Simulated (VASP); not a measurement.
Runs of VASP 6.6.1 on SnP4. The structure is that of space group Im-3m (No. 229), or close to it. The cells are those of the table. The cell was generated, and may not be a known phase.

```tsv
task	cell	k mesh	cutoff (eV)	gap on the mesh (eV)	pressure (GPa)	relaxed volume (Å³/atom)
single point	a = 5.251 Å, angles 109.5°, 5 atoms	4 × 4 × 4	520	none	(a)	-
relaxation of cell and atoms	relaxed from a = 5.251 Å, angles 109.5°, 5 atoms	10 × 10 × 10	600	-	-0.1	22.40
single point	a = 5.116 Å, angles 109.5°, 5 atoms	4 × 4 × 4	520	none	5.6	-
single point	a = 5.259 Å, angles 109.5°, 5 atoms	10 × 10 × 10	520	none	-0.1	-
relaxation of cell and atoms	relaxed from a = 5.116 Å, angles 109.5°, 5 atoms	4 × 4 × 4	600	-	0.0	22.24
```

Alike in all rows: level PBE; potentials or basis VASP PAW PBE potentials, release 64 (Sn_d, P); no spin polarisation; smearing gaussian 0.1 eV.

**Question.** Estimate the missing entries.

**Answer.** (a) -0.2.

Caveats: some runs use coarse meshes; spin-orbit coupling is left out, which moves the levels of the heavy elements; the highest band isn't always empty, so the run may have too few bands (at least some runs).

A k mesh can miss the band edges, and the runs leave out spin-orbit coupling on Sn.

A gap of «none» marks levels without a gap at the run's occupations.

Wall-clock times with 5 atoms in the input: PBE single point (3 runs), 15 to 66 s each; PBE cell relaxation (2 runs), 43 s to 1.8 min each. They ran on one MPI rank of AMD EPYC 9R45 (Zen 5). Launch command: `mpirun -np 1 vasp_std > vasp.out`. This isn't a like-for-like benchmark. The hosts were shared with other jobs.

Refining the calculation:

There is a warning in the output of one of the VASP runs behind these results (SnP4, PBE, 4×4×4 mesh):

```
Your highest band is occupied at some k-points! Unless you are
performing a calculation for an insulator or semiconductor, without
unoccupied bands, you have included TOO FEW BANDS!! Please increase
the parameter NBANDS in file INCAR to ensure that the highest band
is unoccupied at all k-points. It is always recommended to include
a few unoccupied bands to accelerate the convergence of
molecular-dynamics runs (even for insulators or semiconductors),
since the presence of unoccupied bands improves wavefunction
prediction and helps to suppress 'band-crossings'.
```

With 21 bands the highest one wasn't always empty. A run without an empty band can't tell whether further states should be occupied, and if they should, its results are off.

The run was repeated with this line in the INCAR, all else as before:

```
NBANDS = 30
```

The warning no longer appears.

|  | first run | second run |
| --- | --- | --- |
| relaxed volume per atom (Å³) | 22.24 | 22.24 |

Here the values hardly move, which could only be known by checking.

Both runs used VASP 6.6.1, the later one in a build with local bug fixes. The second took 78 s on one core of an Intel Xeon Platinum 8375C, on a shared host.
